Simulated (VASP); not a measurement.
# Te (P4/mbm) in VASP: notebook, part 2 of 2

VASP 6.6.1. The steps go on from the part before.

**3. Relaxation of cell and atoms, PBE**

Input file INCAR:

```
PREC     = Accurate       # precision mode
ENCUT    = 600            # plane-wave cutoff, eV
EDIFF    = 1E-6           # SCF threshold, eV
ISMEAR   = 0              # smearing method
SIGMA    = 0.1            # smearing width, eV
LREAL    = False          # projectors in reciprocal space
LASPH    = True           # aspherical terms in the spheres
NELM     = 80             # most SCF steps
ALGO     = Normal         # electronic algorithm
ISIF     = 3              # what is computed and relaxed
LWAVE    = False          # write WAVECAR
LCHARG   = False          # write CHGCAR
GGA      = PE             # functional
IBRION   = 2              # ionic algorithm
NSW      = 90             # ionic steps
EDIFFG   = -0.04          # ionic threshold
```

Input file KPOINTS:

```
Automatic mesh
0
Gamma
  2 2 6
```

Input file POSCAR:

```
Te
1.0
    7.5068496700      0.0000000000      0.0000000000
    0.0000000000      7.5068496700      0.0000000000
    0.0000000000      0.0000000000      2.7526453800
Te
6
Direct
    0.1767953900      0.3232046100      0.0000000000
    0.3232046100      0.8232046100      0.0000000000
    0.8232046100      0.6767953900      0.0000000000
    0.6767953900      0.1767953900      0.0000000000
    0.0000000000      0.0000000000      0.0000000000
    0.5000000000      0.5000000000      0.0000000000
```

Potentials or basis: VASP PAW PBE potentials, release 64 (Te).

Started as:

```sh
cat potpaw_PBE.64/Te/POTCAR > POTCAR
mpirun -np 1 vasp_std > vasp.out
```

OUTCAR:

```text
PREC = Accurate
   ENCUT = 600
   EDIFF = 1E-6
   ISMEAR = 0
   LREAL = False
   LASPH = True
   NELM = 80
   ISIF = 3
   GGA = PE
   IBRION = 2
   NSW = 90
   EDIFFG = -0.04

 ion  position               nearest neighbor table
   1  0.177  0.323  0.000-   5 2.77   6 2.77
   2  0.323  0.823  0.000-   5 2.77   6 2.77
   3  0.823  0.677  0.000-   5 2.77   6 2.77
   4  0.677  0.177  0.000-   5 2.77   6 2.77
   5  0.000  0.000  0.000-   1 2.77   2 2.77   3 2.77   4 2.77
   6  0.500  0.500  0.000-   1 2.77   2 2.77   3 2.77   4 2.77

  LATTYP: Found a simple tetragonal cell.
 ALAT       =     7.5068496700
 C/A-ratio  =     0.3666844950

  Lattice vectors:

 A1 = (   7.5068496700,   0.0000000000,   0.0000000000)
 A2 = (   0.0000000000,   7.5068496700,   0.0000000000)
 A3 = (   0.0000000000,   0.0000000000,   2.7526453800)

Analysis of symmetry for initial positions (statically):
=====================================================================
 Subroutine PRICEL returns:
 Original cell was already a primitive cell.

 Routine SETGRP: Setting up the symmetry group for a
 simple tetragonal supercell.

 Subroutine GETGRP returns: Found 16 space group operations
 (whereof  8 operations were pure point group operations)
 out of a pool of 16 trial point group operations.

The static configuration has the point symmetry C_4h.
 The point group associated with its full space group is D_4h.

Analysis of symmetry for dynamics (positions and initial velocities):
=====================================================================
 Subroutine PRICEL returns:
 Original cell was already a primitive cell.

 Routine SETGRP: Setting up the symmetry group for a
 simple tetragonal supercell.

 Subroutine GETGRP returns: Found 16 space group operations
 (whereof  8 operations were pure point group operations)
 out of a pool of 16 trial point group operations.

The dynamic configuration has the point symmetry C_4h.
 The point group associated with its full space group is D_4h.

 Subroutine INISYM returns: Found 16 space group operations
 (whereof  8 operations are pure point group operations),
 and found     1 'primitive' translations

----------------------------------------------------------------------------------------

                                     Primitive cell

  volume of cell :     155.1193

  direct lattice vectors                    reciprocal lattice vectors
     7.506849670  0.000000000  0.000000000     0.133211673  0.000000000  0.000000000
     0.000000000  7.506849670  0.000000000     0.000000000  0.133211673  0.000000000
     0.000000000  0.000000000  2.752645380     0.000000000  0.000000000  0.363286897

  length of vectors
     7.506849670  7.506849670  2.752645380     0.133211673  0.133211673  0.363286897

  position of ions in fractional coordinates (direct lattice)
     0.176795390  0.323204610  0.000000000
     0.323204610  0.823204610  0.000000000
     0.823204610  0.676795390  0.000000000
     0.676795390  0.176795390  0.000000000
     0.000000000  0.000000000  0.000000000
     0.500000000  0.500000000  0.000000000

  ion indices of the primitive-cell ions
   primitive index   ion index
                 1           1
                 2           2
                 3           3
                 4           4
                 5           5
                 6           6

----------------------------------------------------------------------------------------

 KPOINTS: Automatic mesh

Automatic generation of k-mesh.
 Grid dimensions read from file:
 generate k-points for:    2    2    6

 Generating k-lattice:

  Cartesian coordinates                     Fractional coordinates (reciprocal lattice)
     0.066605836  0.000000000  0.000000000     0.500000000  0.000000000  0.000000000
     0.000000000  0.066605836  0.000000000     0.000000000  0.500000000  0.000000000
     0.000000000  0.000000000  0.060547816     0.000000000  0.000000000  0.166666667

  Length of vectors
     0.066605836  0.066605836  0.060547816

  Shift w.r.t. Gamma in fractional coordinates (k-lattice)
     0.000000000  0.000000000  0.000000000

 Subroutine IBZKPT returns following result:
 ===========================================

 Found     12 irreducible k-points:

 Following reciprocal coordinates:
            Coordinates               Weight
  0.000000  0.000000  0.000000      1.000000
  0.500000  0.000000  0.000000      2.000000
  0.500000  0.500000  0.000000      1.000000
  0.000000  0.000000  0.166667      2.000000
  0.500000  0.000000  0.166667      4.000000
  0.500000  0.500000  0.166667      2.000000
  0.000000  0.000000  0.333333      2.000000
  0.500000  0.000000  0.333333      4.000000
  0.500000  0.500000  0.333333      2.000000
  0.000000  0.000000  0.500000      1.000000
  0.500000  0.000000  0.500000      2.000000
  0.500000  0.500000  0.500000      1.000000
   k-points           NKPTS =     12   k-points in BZ     NKDIM =     12   number of bands    NBANDS=     22
   number of dos      NEDOS =    301   number of ions     NIONS =      6
   total plane-waves  NPLWV =  86400
   dimension x,y,z NGX =    60 NGY =   60 NGZ =   24
   dimension x,y,z NGXF=   120 NGYF=  120 NGZF=   48
   ions per type =               6
   NGX,Y,Z   is equivalent  to a cutoff of  13.29, 13.29, 14.49 a.u.
   NGXF,Y,Z  is equivalent  to a cutoff of  26.58, 26.58, 28.99 a.u.
 SYSTEM =  unknown system
   PREC   = accura    normal or accurate (medium, high low for compatibility)
   ISTART =      0    job   : 0-new  1-cont  2-samecut
   ICHARG =      2    charge: 1-file 2-atom 10-const
   ISPIN  =      1    spin polarized calculation?
   LNONCOLLINEAR =      F non collinear calculations
   LSORBIT =      F    spin-orbit coupling
   LASPH  =      T    aspherical Exc in radial PAW
   ENCUT  =  600.0 eV  44.10 Ry    6.64 a.u.  14.99 14.99  5.50*2*pi/ulx,y,z
   NELM   =     80;   NELMIN=  2; NELMDL= -5     # of ELM steps
   EDIFF  = 0.1E-05   stopping-criterion for ELM
   LREAL  =      F    real-space projection
   EDIFFG = -.4E-01   stopping-criterion for IOM
   NSW    =     90    number of steps for IOM
   IBRION =      2    ionic relax: 0-MD 1-quasi-New 2-CG
   NFREE  =      1    steps in history (QN), initial steepest desc. (CG)
   ISIF   =      3    stress and relaxation
   ISYM   =      2    0-nonsym 1-usesym 2-fastsym
   POTIM  = 0.5000    time-step for ionic-motion
   TEBEG  =    0.0;   TEEND  =   0.0 temperature during run
   PSTRESS=    0.0 pullay stress
   NELECT =      36.0000    total number of electrons
   NUPDOWN=      -1.0000    fix difference up-down
   EMIN   =  10.00;   EMAX   =-10.00  energy-range for DOS
   EFERMI =   0.00;   METHOD = LEGACY
   ISMEAR =     0;   SIGMA  =   0.10  broadening in eV -4-tet -1-fermi 0-gaus
   EFERMI_NEDOS =   21; number of points for ismear=-14 and -15
   IALGO  =     38    algorithm
   IMIX   =      4    mixing-type and parameters
     AMIX     =   0.40;   BMIX     =  1.00
     AMIX_MAG =   1.60;   BMIX_MAG =  1.00
  volume/ion in A,a.u.               =      25.85       174.47
  Fermi-wavevector in a.u.,A,eV,Ry     =   1.006052  1.901163 13.771009  1.012141
  Thomas-Fermi vector in A             =   2.138770
   LORBIT       =      0    0 simple, 1 ext, 2 COOP (PROOUT), +10 PAW based schemes
   GGA     = PE    functional components
   LHFCALC =     F    Hartree Fock is set to
   AEXX    =    0.0000 exact exchange contribution
   IVDW    =     0    specifies the selected vdW correction
   LEPSILON=     F    determine dielectric tensor
   LRPA    =     F    only Hartree local field effects (RPA)
 conjugate gradient relaxation of ions
 non-spin polarized calculation
 Gauss-broadening in eV      SIGMA  =   0.10
  energy-cutoff  :      600.00
  volume of cell :      155.12
 maximum number of plane-waves:      5220
 NGX is ok and might be reduce to    60
   NGX = 29   NGY = 29   NGZ = 11

--------------------------------------- Ionic step        1  -------------------------------------------

 number of electron      36.0000001 magnetization

 Free energy of the ion-electron system (eV)
  ---------------------------------------------------
  ext. energy  EPLUGINS =         0.00000000
  ---------------------------------------------------
  free energy    TOTEN  =       -13.39017356 eV

  energy without entropy =      -13.37433004  energy(sigma->0) =      -13.38225180

 E-fermi :   9.8464     XC(G=0): -10.2078

 val. band max:        9.8057463341   @ k =   0.5000   0.5000   0.3333
 cond. band min:       9.8598860972   @ k =   0.0000   0.0000   0.3333
 fundamental gap:      0.0541397631
 Fermi energy:         9.8464441112
[... 721 lines left out ...]
     21       5.9016      0.00000
     22       5.9016      0.00000

[... ionic steps 4 to 28 ...]

--------------------------------------- Ionic step       29  -------------------------------------------

 number of electron      35.9999999 magnetization

------------------------ aborting loop because EDIFF is reached ----------------------------------------
[... 75 lines left out ...]
--------------------------------------- Ionic step       31  -------------------------------------------

 number of electron      35.9999998 magnetization

 Free energy of the ion-electron system (eV)
  ---------------------------------------------------
  ext. energy  EPLUGINS =         0.00000000
  ---------------------------------------------------
  free energy    TOTEN  =       -18.09162513 eV

  energy without entropy =      -18.07576740  energy(sigma->0) =      -18.08369626

 E-fermi :   4.2466     XC(G=0):  -8.3167

 val. band max:        4.2226946044   @ k =   0.5000   0.5000   0.3333
 cond. band min:       4.4047024084   @ k =   0.0000   0.0000   0.1667
 fundamental gap:      0.1820078040
 Fermi energy:         4.2465836828
[... 331 lines left out ...]
  FREE ENERGIE OF THE ION-ELECTRON SYSTEM (eV)
  ---------------------------------------------------
  free  energy   TOTEN  =       -18.0916251302 eV

  energy  without entropy=      -18.0757673979  energy(sigma->0) =      -18.08369626

 reached required accuracy - stopping structural energy minimisation
```

It took 12 min on 1 thread of Intel Xeon Platinum 8488C (Sapphire Rapids), shared host; peak memory 0.3 GiB.

Results:

```
Free energy                           : -18.0916 eV
Relaxed volume                        : 38.57 Å³/atom
Relaxed cell                          : a = 8.630 Å, b = 8.630 Å, c = 3.107 Å, α = 90.00°, β = 90.00°, γ = 90.00°
Space group after relaxing (to 0.1 Å) : P4/mbm (No. 127)
Energy gained by relaxing             : 783.6 meV/atom
Ionic steps                           : 31
Pressure after relaxing               : 0.1 GPa
Largest force after relaxing          : 0.013 eV/Å
```

Forces in eV/Å, atoms in the order of the input:
```
Te   0.009 -0.009  0.000
Te  -0.009 -0.009  0.000
Te  -0.009  0.009  0.000
Te   0.009  0.009  0.000
Te   0.000  0.000  0.000
Te   0.000  0.000  0.000
```

The path:
```csv
step,energy change (eV),largest force (eV/Å),pressure (GPa),volume (Å³)
1,0.0000,0.9141,31.48,155.12
2,-2.1957,0.3083,-6.06,298.68
3,-4.5160,0.0745,-0.26,217.36
4,-4.5196,0.0635,0.05,215.76
5,-4.5202,0.0540,0.32,214.42
6,-4.5442,0.1069,0.06,216.52
7,-4.5459,0.0974,0.10,216.08
8,-4.5477,0.0997,-0.01,216.73
9,-4.5506,0.1075,-0.33,218.69
10,-4.5515,0.1065,-0.32,218.68
11,-4.5542,0.1047,-0.29,218.66
12,-4.5593,0.1001,-0.22,218.61
13,-4.5688,0.0891,-0.07,218.52
14,-4.5828,0.0548,0.22,218.33
15,-4.5892,0.0029,0.85,217.94
16,-4.5906,0.0027,0.82,218.23
17,-4.5946,0.0017,0.75,219.13
18,-4.6023,0.0086,0.57,220.92
19,-4.6215,0.0539,0.23,224.52
20,-4.6616,0.0691,-0.53,231.85
21,-4.6041,0.0248,-2.08,246.93
22,-4.6681,0.0586,-0.82,234.75
23,-4.6725,0.0530,-0.87,235.59
24,-4.6761,0.0458,-0.93,236.72
25,-4.6746,0.0319,-1.09,239.00
26,-4.6770,0.0408,-0.98,237.51
27,-4.6853,0.0355,-0.78,236.33
28,-4.6978,0.0231,-0.23,233.29
29,-4.6993,0.0178,0.04,231.85
30,-4.7009,0.0157,0.06,231.64
31,-4.7015,0.0131,0.09,231.42
```

Final structure:
```
Te
1.0
     8.63040    0.00000    0.00000
     0.00000    8.63040    0.00000
     0.00000    0.00000    3.10693
Te
6
Direct
  0.23621 0.26379 0.00000
  0.26379 0.76379 0.00000
  0.76379 0.73621 0.00000
  0.73621 0.23621 0.00000
  0.00000 0.00000 0.00000
  0.50000 0.50000 0.00000
```

Levels at points of the mesh, in eV from the Fermi level:
| k point | band 16 | band 17 | band 18 | band 19 | band 20 | band 21 |
| --- | --- | --- | --- | --- | --- | --- |
| (0.00, 0.00, 0.00) | -0.86 | 2.09 | 2.90 | 2.91 | 2.91 | 3.46 |
| (0.50, 0.00, 0.00) | 0.85 | 1.03 | 1.03 | 2.37 | 2.37 | 3.56 |
| (0.50, 0.50, 0.00) | -1.25 | 2.39 | 2.39 | 2.87 | 2.87 | 3.46 |
| (0.00, 0.00, 0.50) | -0.55 | -0.46 | -0.46 | 0.23 | 0.23 | 0.36 |
| (0.50, 0.00, 0.50) | -2.65 | -0.50 | -0.50 | 0.46 | 0.46 | 2.55 |
| (0.50, 0.50, 0.50) | -0.96 | -0.20 | -0.20 | -0.09 | -0.09 | 0.56 |

Caveat: the k points lie up to 0.36 Å⁻¹ apart in the final cell; the volume moved by over 15 % at a fixed basis, so the end points are rough; the highest band isn't always empty, so the run may have too few bands; spin-orbit coupling is left out, which moves the levels of the heavy elements.

Follow-up:

The output of one of the VASP runs behind these results (Te, PBE, 2×2×6 mesh) holds a warning:

```
Your highest band is occupied at some k-points! Unless you are
performing a calculation for an insulator or semiconductor, without
unoccupied bands, you have included TOO FEW BANDS!! Please increase
the parameter NBANDS in file INCAR to ensure that the highest band
is unoccupied at all k-points. It is always recommended to include
a few unoccupied bands to accelerate the convergence of
molecular-dynamics runs (even for insulators or semiconductors),
since the presence of unoccupied bands improves wavefunction
prediction and helps to suppress 'band-crossings'.
```

With 22 bands the highest one wasn't always empty. A run without an empty band can't tell whether further states should be occupied, and if they should, its results are off.

So the calculation was run again with this line in the INCAR, all else as before:

```
NBANDS = 31
```

The warning no longer appears.

|  | first run | second run |
| --- | --- | --- |
| energy per atom, σ → 0 (eV) | -3.0139 | -3.0135 |
| relaxed volume per atom (Å³) | 38.57 | 38.51 |
| relaxed length of the first cell vector (Å) | 8.630 | 8.626 |
| relaxed length of the third cell vector (Å) | 3.107 | 3.106 |

Here the values hardly move, which could only be known by checking.

Both runs used VASP 6.6.1, the later one in a build with local bug fixes. The second took 11 min on one core of an Intel Xeon 6975P-C, on a shared host.
